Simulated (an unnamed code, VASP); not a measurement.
# GaN: VASP beside the unnamed code, part 2 of 2

One calculation is typed for both programs; each brings its own data sets. How far apart do they land? The cell is taken from a series of runs on this material, whose earlier steps may have relaxed, scaled, displaced or heated it; both programs get it as it stands.

VASP 6.6.1 and the unnamed code.

So far: Set-up; VASP: zone-centre phonons, PBE, pair 1.

## Step 3: unnamed code: zone-centre phonons, PBE, pair 1

Level of this step: the unnamed code beside VASP: Kohn-Sham DFT, plane waves, PBE (unnamed code).

The unnamed code runs on its PAW soft_1 files.

The same cell, functional and mesh now go to the unnamed code, which takes its cutoff from its data sets.

The input, input.yaml:

```yaml
crystal:
  lattice:
    - [3.3084887855, 0.0, 0.0]
    - [-1.6542443928, 2.8652353364, 0.0]
    - [0.0, 0.0, 23.8]
  atoms:
    - { symbol: Ga, position: [0.3333333333, 0.6666666667, 0.4201680672] }
    - { symbol: "N", position: [0.6666666667, 0.3333333333, 0.4201680672] }
  periodic: [true, true, false]
kpoints:
  mp_grid: { grid: [9, 9, 1] }
hamiltonian:
  xc: pbe
  pseudopotentials: { kind: paw, paw: { folder: soft_1 } }
scf:
  occupations: { method: fixed }
output:
  eigenvalues: true
phonons:
  method: dfpt
```

On the command line:

```console
$ dft run input.yaml --threads 4 --pin off --max-ram 16384MiB --backend cpu --events-out ev --progress --plain --runs-dir out
```

Numbers of over 12 decimals in the logs are rounded to 6 here.

What it wrote:

```text
Warning: crystal.symmetry: narrowed to the stabiliser of the run's FFT grids — unitary ops 12 → 6. A phonons.method: dfpt run fills in the rows of the dynamical matrix that it does not solve by its symmetry operations, which is exact only for operations that map its FFT grids onto themselves: filled in by any other, the frequencies could depend on the order in which like atoms are typed, or, by more than the grids' own error, on where the crystal sits among the grids' points. Excluded: 6 operations. The run can therefore solve more perturbations, solve them on more k-points, or both, and cost more. [rest of the remark cut]
Engine: dft, x86_64-unknown-linux-gnu
Pseudopotentials: kind: paw
Pseudopotential: Ga, paw, valence charge 13, recommended cutoff 420 eV (normal), soft_1/Ga.paw
Pseudopotential: N, paw, valence charge 5, recommended cutoff 420 eV (normal), soft_1/N.paw
Functional definition: PBE
[... 24 lines left out ...]
SCF iter   7: F=—  HF=-4167.122873 eV  |F-HF|=—  |Δ(HF+E_count)|=   5.11e-4  Δρ=8.72e-5  dr2=1.53e-5  ethr=8.65e-6  ⟨swp⟩=2.6  Hψ=602  notcnv=0  defer=50
SCF iter   8: F=—  HF=-4167.122874 eV  |F-HF|=—  |Δ(HF+E_count)|=   9.81e-7  Δρ=2.08e-5  dr2=6.44e-7  ethr=8.49e-8  ⟨swp⟩=3.0  Hψ=643  notcnv=0  defer=50
SCF iter   9: F=—  HF=-4167.122863 eV  |F-HF|=—  |Δ(HF+E_count)|=   1.07e-5  Δρ=3.03e-6  dr2=1.19e-8  ethr=3.58e-9  ⟨swp⟩=2.6  Hψ=628  notcnv=0  defer=46
SCF iter  10: F=-4167.122863 eV  HF=-4167.122863 eV  |F-HF|=4.37e-11  |Δ(HF+E_count)|=   5.15e-9  Δρ=2.43e-7  dr2=8.30e-11  ethr=1.00e-12  ⟨swp⟩=14.2  Hψ=3482  notcnv=0
SCF 1 converged in 10 iterations: F = -4167.122863 eV  dr2 = 8.30e-11
  Residual-converged pass: ⟨swp⟩=1.1  Hψ=428  notcnv=0  max |occ|·‖R‖ = 7.0e-9 eV (tolerance 1.0e-8 eV)  dr2=8.30e-11  dr2_onsite=3.36e-11  max |Δocc| = 0.0e0
  greatest PAW one-centre occupation: 0.996 electrons in one spin orbital (limit 2), on the Ga atom at site 0 (counted from 0), in its partial waves of l = 2
DFPT response loops at Γ: preconditioner auto → none (the input reference at scf.mixing.eps_inf says where Resta's filter doesn't serve); β = 0.50; Broyden in place of MSR1
SCF converged after 10 iterations
Free energy (F): -4167.122863 eV
Harris-Foulkes:  -4167.122863 eV  (|F-HF|=4.37e-11)
Internal energy: -4167.122863 eV  (E = F + TS)
E sigma→0 (E₀):  -4167.122863 eV
Fermi energy:    -5.319950 eV
--- Per-component energies (eV) ---
  E_band       = -271.058231
  E_kinetic    = 235.343368
  E_local      = -18286.800178  (includes V_loc(G=0)·N_el)
  E_nonlocal   = -56.138233
  E_hartree    = 9198.191711
  E_xc         = -120.141819
  E_vxc        = -127.816453  (∫ρ·V_xc dr)
  E_paw        = -2122.174957  (= ΣΔE_a)
  E_vpaw       = -432.030572  (= ΣTr[D̂ρ^β])
  E_aug_tail   = 0.000637  (compensation charges beyond the density's cutoff)
  E_ewald      = 6984.596609
  E_smearing   = -0.000000  (= −TS)
  E_closure    = 0.000000  (closes the sum)
  Σ components = -4167.122863   (vs F -4167.122863, Δ=0.00e0)
--- Band table (eV; the first three rows and the last of 25) ---
  k-point 0: bands = [... 5 lower, -17.9357, -7.6316, -5.8142, -5.8142, -3.7282, -0.5768 (-0.5790°), -0.2604, 0.5532]
  k-point 1: bands = [... 5 lower, -17.8597, -7.4566, -6.8375, -6.0287, -2.9195, -0.4393 (-0.4407°), 0.0129, 0.7301]
  k-point 2: bands = [... 5 lower, -17.6216, -8.5072, -6.9657, -6.5262, -1.8256, -0.1792 (-0.1794°), 0.7207, 1.2334]
  k-point 24: bands = [... 5 lower, -16.9786, -10.2637, -8.1310, -5.9461, -0.3165, 0.0896, 2.2665, 2.6791]
  ° read free of the cell's end (the report's vacuum.weakly_bound_levels)
--- Phonons (Γ-DFPT): 4 representative perturbations + reference, on 25 of 81 k-points (Σ response iterations 19) ---
  ASR residual: 5.993e-4 → 0.000e0 eV/Å²; symmetrization residual: 2.355e-6 eV/Å²
  The last average, over the group as it would stand without the narrowing to the FFT grids, took up to 7.105e-15 eV/Å² of the zone centre's force constants
  ASR residual per site (eV/Å²): 5.99e-4 2.44e-4
  Γ frequencies (cm⁻¹): 0.00 0.00 0.00 296.22 603.84 603.84
  non-analytic LO–TO correction: not included (Born effective charges unavailable; polar crystals: no LO–TO splitting at Γ)
```

It took 5 s on 4 threads of AMD EPYC 9R45 (Zen 5), shared host; peak memory 0.76 GiB.

## Step 4: Differences

Known differences besides the potentials themselves: fixed occupations in the unnamed code, narrow Gaussian smearing in VASP; the unnamed code cuts the interaction across the vacuum, VASP repeats the sheet with a dipole correction (LDIPOL); the cutoff is 420 eV in the unnamed code and 600 eV in VASP. Total energies have different zeros and are not compared.

Compared:

```
                              quantity  unnamed  VASP  difference
frequency 1 of the sorted lists (cm⁻¹)     0.0  -92.0       +92.0
```

That frequency is where the two lists differ most. Here are all the zone-centre modes by rising frequency (cm⁻¹; imaginary ones negative). Three are rigid translations and should lie at zero:

```
program                                   modes
 unnamed     0.0, 0.0, 0.0, 296.2, 603.8, 603.8
   VASP  -92.0, -0.1, -0.1, 339.4, 599.2, 599.2
```

Not compared: the zone-centre modes one by one (VASP has an acoustic mode far from zero). Where the cell holds vacuum, a pressure given here is an average over it and none of the material.

## Step 5: unnamed code: zone-centre phonons, PBE, pair 2

Second derivatives magnify differences that forces hide, and they need a tight electronic threshold.

The cell is taken from a series of runs on this material, whose earlier steps may have relaxed, scaled, displaced or heated it; both programs get it as it stands.

Edit input.yaml of step 3 so:

```diff
@@ -2,4 +2,4 @@
   lattice:
-    - [3.3084887855, 0.0, 0.0]
-    - [-1.6542443928, 2.8652353364, 0.0]
+    - [3.3406100359, 0.0, 0.0]
+    - [-1.670305018, 2.8930531552, 0.0]
     - [0.0, 0.0, 23.8]
```

What it wrote:

```text
[...]
Crystal: 2 atoms, lattice volume = 230.017 Å³
Basis set: ecut = 420 eV, 4567 PW (Γ), exchange–correlation on 48×48×320 points (8 copies of the dense FFT grid, shifted against one another)
Bands: 13, of which v1, the nominal top of the filled ones, is band 9 counted from 1 (8 counted from 0)
Symmetry: 12 space group operations
[...]
k-point 24: bands = [... 5 lower, -17.0306, -10.2609, -8.1063, -5.9293, -0.4055, -0.0911, 2.1242, 2.6191]
  ° read free of the cell's end (the report's vacuum.weakly_bound_levels)
[...]
ASR residual: 9.429e-5 → 0.000e0 eV/Å²; symmetrization residual: 4.303e-6 eV/Å²
[...]
ASR residual per site (eV/Å²): 9.07e-5 9.43e-5
  Γ frequencies (cm⁻¹): 0.00 0.00 0.00 296.92 573.48 573.48
[...]
[key lines of the parts left out:]
SCF converged after 11 iterations
Free energy (F): -4167.058788 eV
Fermi energy:    -5.326041 eV
```

It took 5.1 s on 4 threads of AMD EPYC 9R45 (Zen 5), shared host; peak memory 0.75 GiB.

## Step 6: VASP: zone-centre phonons, PBE, pair 2

The same cell, functional and mesh now go to VASP, with its own data sets.

The input, INCAR:

```
SYSTEM = GaN
PREC = Accurate
ENCUT = 600
EDIFF = 1E-08
NELM = 120
ISMEAR = 0
SIGMA = 0.01
LREAL = .FALSE.
ALGO = Normal
GGA = PE
NBANDS = 15
LORBIT = 11
LWAVE = .FALSE.
LCHARG = .FALSE.
ISIF = 2
LDIPOL = .TRUE.
IDIPOL = 3
DIPOL = 0.5 0.5 0.42
LVHAR = .TRUE.
IBRION = 8
LASPH = .TRUE.
GGA_COMPAT = .FALSE.
EFERMI = MIDGAP
NELMDL = -8
KPAR = 2
```

The input, POSCAR:

```
GaN
1.0
    3.3406100359      0.0000000000      0.0000000000
   -1.6703050180      2.8930531552      0.0000000000
    0.0000000000      0.0000000000     23.8000000000
Ga N
1 1
Direct
    0.3333333333      0.6666666667      0.4201680672
    0.6666666667      0.3333333333      0.4201680672
```

The input, KPOINTS:

```
Automatic mesh
0
Gamma
9 9 1
0 0 0
```

Potentials, in the order of the species: Ga_d and N (PBE family, release 64).

On the command line:

```console
$ mpirun -np 2 vasp_std
```

What it wrote:

```text
[... set-up lines as in an earlier step ...]
 entering main loop
       N       E                     dE             d eps       ncg     rms          rms(c)
DAV:   1     0.115738718386E+03    0.11574E+03   -0.81209E+03   360   0.106E+03
DAV:   2     0.745530197852E+01   -0.10828E+03   -0.97506E+02   481   0.217E+02
DAV:   3    -0.129093389624E+02   -0.20365E+02   -0.20051E+02   426   0.876E+01
DAV:   4    -0.139401974319E+02   -0.10309E+01   -0.10291E+01   472   0.255E+01
[...]
DAV:  26    -0.113019703347E+02   -0.90826E-07   -0.16455E-09   341   0.413E-04    0.524E-05
DAV:  27    -0.113019703998E+02   -0.65036E-07   -0.14817E-09   306   0.249E-04    0.105E-05
DAV:  28    -0.113019704048E+02   -0.50031E-08   -0.18622E-10   369   0.133E-04
   1 F= -.11301970E+02 E0= -.11301970E+02  d E =0.000000E+00
 Linear response reoptimize wavefunctions to high precision
DAV:   1    -0.113019704073E+02   -0.25752E-08   -0.39640E-11   306   0.800E-05
DAV:   2    -0.113019704073E+02    0.18190E-10   -0.55264E-14   320   0.396E-05
 Linear response DOF=           4
 Linear response progress:
[...]
RMM:   7    -0.229552223135E+00    0.16430E-05   -0.49569E-07  2406   0.502E-03    0.776E-04
RMM:   8    -0.229549197699E+00    0.30254E-05   -0.51809E-08  2407   0.222E-03    0.110E-04
RMM:   9    -0.229549206680E+00   -0.89811E-08   -0.10887E-08  2509   0.665E-04    0.565E-05
 first order change of Fermi-energy   0.26294E-03
 force on displaced ion       2 direction 1 : -13.899   0.003   0.000
 Linear response progress:
  Degree of freedom:   4/  4
       N       E                     dE             d eps       ncg     rms          rms(c)
RMM:   1    -0.247196412560E+00   -0.24720E+00    0.10281E-01   752   0.260E+00
RMM:   2    -0.247993688018E+00   -0.79728E-03   -0.49031E-03   662   0.607E-01    0.101E-01
RMM:   3    -0.248991227028E+00   -0.99754E-03   -0.70798E-04   665   0.167E-01    0.522E-02
RMM:   4    -0.250104550242E+00   -0.11133E-02   -0.11917E-04   649   0.790E-02    0.140E-02
[...]
RMM:  19    -0.250408752802E+00   -0.78089E-07   -0.71876E-10   766   0.170E-05    0.500E-07
RMM:  20    -0.250408765084E+00   -0.12283E-07   -0.14414E-08   714   0.136E-05    0.134E-07
RMM:  21    -0.250408766010E+00   -0.92533E-09   -0.16223E-08   666   0.124E-05    0.540E-08
 first order change of Fermi-energy   0.79508E-01
 force on displaced ion       2 direction 3 :   0.000  -0.000  -5.748
 Linear response finished
```

Parts of OUTCAR (step 6):

```text
  Total       -3.7389100     -3.7389100     -0.0353166      0.0000000      0.0000000      0.0000000
  in kB      -26.0433255    -26.0433255     -0.2459971      0.0000000      0.0000000      0.0000000
  external PRESSURE =     -17.4442160 kB  Pullay stress =       0.0000000 kB

 POSITION                                       TOTAL-FORCE (eV/Angst)
 -----------------------------------------------------------------------------------
     -0.00000      1.92870     10.00000         0.000000     -0.000000      0.000000
      1.67031      0.96435     10.00000        -0.000000      0.000000      0.000000
 -----------------------------------------------------------------------------------
    total drift:                                0.000001     -0.000001     -0.000178

[... 1 part as in an earlier step ...]

[... 1 further part left out ...]
```

## Step 7: Side by side

Both answers:

```
                              quantity  unnamed  VASP  difference
frequency 1 of the sorted lists (cm⁻¹)     0.0  -90.5       +90.5
```

That frequency is where the two lists differ most. Here are all the zone-centre modes by rising frequency (cm⁻¹; imaginary ones negative). Three are rigid translations and should lie at zero:

```
program                                 modes
 unnamed   0.0, 0.0, 0.0, 296.9, 573.5, 573.5
   VASP  -90.5, 0.0, 0.0, 338.8, 569.4, 569.4
```

Not compared: the zone-centre modes one by one (VASP has an acoustic mode far from zero). Where the cell holds vacuum, a pressure given here is an average over it and none of the material.

## Step 8: VASP: zone-centre phonons, PBE, pair 3

Second derivatives magnify differences that forces hide, and they need a tight electronic threshold.

INCAR is that of step 6.

The input, POSCAR:

```
GaN
1.0
    3.3727312862      0.0000000000      0.0000000000
   -1.6863656431      2.9208709740      0.0000000000
    0.0000000000      0.0000000000     23.8000000000
Ga N
1 1
Direct
    0.3333333333      0.6666666667      0.4201680672
    0.6666666667      0.3333333333      0.4201680672
```

KPOINTS is that of step 6.

On the command line:

```console
$ mpirun -np 2 vasp_std
```

What it wrote:

```text
[... set-up lines as in an earlier step ...]
 entering main loop
       N       E                     dE             d eps       ncg     rms          rms(c)
DAV:   1     0.114299975580E+03    0.11430E+03   -0.79569E+03   360   0.104E+03
DAV:   2     0.844227682810E+01   -0.10586E+03   -0.97680E+02   487   0.219E+02
DAV:   3    -0.129346574756E+02   -0.21377E+02   -0.20994E+02   448   0.893E+01
DAV:   4    -0.138077153907E+02   -0.87306E+00   -0.87187E+00   457   0.236E+01
[...]
DAV:  27    -0.112239586141E+02   -0.10049E-06   -0.24877E-09   327   0.374E-04    0.357E-05
DAV:  28    -0.112239586369E+02   -0.22731E-07   -0.54945E-10   327   0.192E-04    0.358E-05
DAV:  29    -0.112239586446E+02   -0.77739E-08   -0.20572E-10   313   0.154E-04
   1 F= -.11223959E+02 E0= -.11223959E+02  d E =0.000000E+00
 Linear response reoptimize wavefunctions to high precision
DAV:   1    -0.112239586455E+02   -0.88039E-09   -0.23364E-11   313   0.749E-05
DAV:   2    -0.112239586455E+02    0.72760E-11    0.12864E-11   341   0.428E-05
 Linear response DOF=           4
 Linear response progress:
[...]
RMM:  11    -0.228716772735E+00    0.25397E-07    0.42432E-09  2634   0.888E-05    0.382E-06
RMM:  12    -0.228716791149E+00   -0.18414E-07    0.23807E-09  2628   0.433E-05    0.115E-06
RMM:  13    -0.228716800212E+00   -0.90625E-08    0.25791E-09  2627   0.279E-05    0.387E-07
 first order change of Fermi-energy   0.26688E-03
 force on displaced ion       2 direction 1 : -12.523   0.003   0.000
 Linear response progress:
  Degree of freedom:   4/  4
       N       E                     dE             d eps       ncg     rms          rms(c)
RMM:   1    -0.246627470318E+00   -0.24663E+00    0.10202E-01   752   0.258E+00
RMM:   2    -0.247423562960E+00   -0.79609E-03   -0.50203E-03   664   0.603E-01    0.101E-01
RMM:   3    -0.248402453221E+00   -0.97889E-03   -0.67863E-04   665   0.165E-01    0.530E-02
RMM:   4    -0.249516539238E+00   -0.11141E-02   -0.11510E-04   662   0.792E-02    0.145E-02
[...]
RMM:  18    -0.249800694418E+00   -0.19995E-06    0.11921E-08   779   0.267E-05    0.975E-07
RMM:  19    -0.249800786087E+00   -0.91668E-07    0.41557E-08   768   0.222E-05    0.644E-07
RMM:  20    -0.249800787414E+00   -0.13272E-08   -0.70016E-08   717   0.159E-05    0.181E-07
 first order change of Fermi-energy   0.77795E-01
 force on displaced ion       2 direction 3 :   0.000  -0.000  -5.688
 Linear response finished
```

OUTCAR, selected parts (step 8):

```text
  Total       -4.4731035     -4.4731035     -0.0352901      0.0000000      0.0000000      0.0000000
  in kB      -30.5666931    -30.5666931     -0.2411530      0.0000000      0.0000000      0.0000000
  external PRESSURE =     -20.4581798 kB  Pullay stress =       0.0000000 kB

 POSITION                                       TOTAL-FORCE (eV/Angst)
 -----------------------------------------------------------------------------------
     -0.00000      1.94725     10.00000        -0.000000      0.000000      0.000000
      1.68637      0.97362     10.00000         0.000000      0.000000     -0.000000
 -----------------------------------------------------------------------------------
    total drift:                                0.000003     -0.000002     -0.000150

[... 1 part as in an earlier step ...]

[... 1 further part left out ...]
```

## Step 9: unnamed code: zone-centre phonons, PBE, pair 3

The same cell, functional and mesh now go to the unnamed code, which takes its cutoff from its data sets.

The cell is taken from a series of runs on this material, whose earlier steps may have relaxed, scaled, displaced or heated it; both programs get it as it stands.

Edit input.yaml of step 5 so:

```diff
@@ -2,4 +2,4 @@
   lattice:
-    - [3.3406100359, 0.0, 0.0]
-    - [-1.670305018, 2.8930531552, 0.0]
+    - [3.3727312862, 0.0, 0.0]
+    - [-1.6863656431, 2.920870974, 0.0]
     - [0.0, 0.0, 23.8]
```

On the command line:

```console
$ dft run input.yaml --threads 4 --pin off --max-ram 16384MiB --backend cpu --events-out ev --progress --plain --runs-dir out
```

What it wrote:

```text
[...]
Crystal: 2 atoms, lattice volume = 234.461 Å³
Basis set: ecut = 420 eV, 4603 PW (Γ), exchange–correlation on 48×48×320 points (8 copies of the dense FFT grid, shifted against one another)
Bands: 13, of which v1, the nominal top of the filled ones, is band 9 counted from 1 (8 counted from 0)
Symmetry: 12 space group operations
[...]
k-point 24: bands = [... 5 lower, -17.0780, -10.2567, -8.0805, -5.9123, -0.4925, -0.2747, 1.9868, 2.5608]
  ° read free of the cell's end (the report's vacuum.weakly_bound_levels)
[...]
ASR residual: 3.647e-4 → 0.000e0 eV/Å²; symmetrization residual: 5.120e-6 eV/Å²
[...]
ASR residual per site (eV/Å²): 3.57e-4 3.65e-4
  Γ frequencies (cm⁻¹): 0.00 0.00 0.00 296.26 544.13 544.13
[...]
[key lines of the parts left out:]
SCF converged after 11 iterations
Free energy (F): -4166.980516 eV
Fermi energy:    -5.331207 eV
```

The job ended after 4.6 s (4 threads of AMD EPYC 9R45 (Zen 5), shared host; peak memory 0.76 GiB).

## Step 10: Differences

Compared:

```
                              quantity  unnamed  VASP  difference
frequency 1 of the sorted lists (cm⁻¹)     0.0  -89.2       +89.2
```

That frequency is where the two lists differ most. Here are all the zone-centre modes by rising frequency (cm⁻¹; imaginary ones negative). Three are rigid translations and should lie at zero:

```
program                                   modes
 unnamed     0.0, 0.0, 0.0, 296.3, 544.1, 544.1
   VASP  -89.2, -0.2, -0.2, 337.1, 540.5, 540.5
```

Not compared: the zone-centre modes one by one (VASP has an acoustic mode far from zero). Where the cell holds vacuum, a pressure given here is an average over it and none of the material.

## Step 11: Outcome

| Property | Result |
| --- | --- |
| difference in frequency 1 of the sorted lists (zone-centre phonons, PBE, pair 1) | 92 cm⁻¹ |
| difference in frequency 1 of the sorted lists (zone-centre phonons, PBE, pair 2) | 90 cm⁻¹ |
| difference in frequency 1 of the sorted lists (zone-centre phonons, PBE, pair 3) | 89 cm⁻¹ |

The difference in frequency 1 of the sorted lists is 92 cm⁻¹ (zone-centre phonons, PBE, pair 1). What causes the difference of the zone-centre phonons, PBE, pair 1 pair stays open here. What causes the difference of the zone-centre phonons, PBE, pair 2 pair stays open here. What causes the difference of the zone-centre phonons, PBE, pair 3 pair stays open here. How closely two codes agree says nothing of how well the functional describes the real material.

## Correction: the dipole correction in a response run

The input of VASP's phonon run in step 6 combines linear response (IBRION = 8) with the dipole correction (LDIPOL). VASP doesn't warn of that, but in this version the combination can spoil the modes that move atoms along the normal. The modes show it: a free slab can be moved in any direction at no cost, so three of them must be zero, yet only two lie within 10 cm⁻¹ of zero.

The rerun leaves the dipole correction out. Changes to INCAR:

```diff
-LDIPOL = .TRUE.
-IDIPOL = 3
-DIPOL = 0.5 0.5 0.42
-LVHAR = .TRUE.
-KPAR = 2
+KPAR = 4
```

KPAR shares the k points among the ranks. Before and after:

| run | LDIPOL |
| --- | --- |
| first run | on |
| rerun | off |
| finite displacements | on |

The modes in cm⁻¹, with imaginary ones negative and each column sorted, so that a row need not be the same vibration throughout:

| no. | first run | rerun | finite displacements | unnamed code, unchanged |
| --- | --- | --- | --- | --- |
| 1 | -90.5 | -0.2 | -0.2 | 0.0 |
| 2 | 0.0 | -0.1 | 0.0 | 0.0 |
| 3 | 0.0 | -0.1 | 0.0 | 0.0 |
| 4 | 338.8 | 294.6 | 297.4 | 296.9 |
| 5 | 569.4 | 569.4 | 569.6 | 573.5 |
| 6 | 569.4 | 569.4 | 569.6 | 573.5 |

Finite displacements (IBRION = 6) are an independent check, and do work with the dipole correction. Row by row, the rerun and that check differ by at most 2.9 cm⁻¹. Differences are taken before rounding. The first run was on 2 MPI ranks of Intel Xeon Platinum 8375C at 2.90GHz (Ice Lake), shared host. The new runs used another build of VASP 6.6.1, on 4 MPI ranks of AMD EPYC (Zen 4) in a virtual machine, shared host.

Other runs of this study shared this setting, and were rerun too (modes are numbered from the lowest):

| run | quantity | first | rerun |
| --- | --- | --- | --- |
| PBE phonon run, first cell vector 3.308 Å | mode 1 (cm⁻¹) | -92.0 | -0.3 |
|  | mode 4 (cm⁻¹) | 339.4 | 294.1 |
| PBE phonon run, first cell vector 3.373 Å (step 8) | mode 1 (cm⁻¹) | -89.2 | -0.2 |
|  | mode 4 (cm⁻¹) | 337.1 | 293.8 |

Row by row, the first run and the rerun differ most at no. 1 (-90.5 against -0.2 cm⁻¹) and no. 4 (338.8 against 294.6 cm⁻¹). Row by row, the rerun and the unnamed code differ by at most 4.2 cm⁻¹. These values supersede the first ones. Other numbers and conclusions above still rest on the first settings, and may be off too.

[Lines on the potential files, build, host, timing and source positions are cut from VASP's logs without a mark.]

[Logs are printed without paths, hosts, clocks, repeated set-up lines and the standing remarks that a program may print on its own settings, such as how far it seeks lower states.]

[Hosts, paths, dates, database ids (printed as entryN), source tags and the programs' standing remarks are cut or masked in the printed files.]

[VASP runs that did not converge can be left out without a line of their own.]
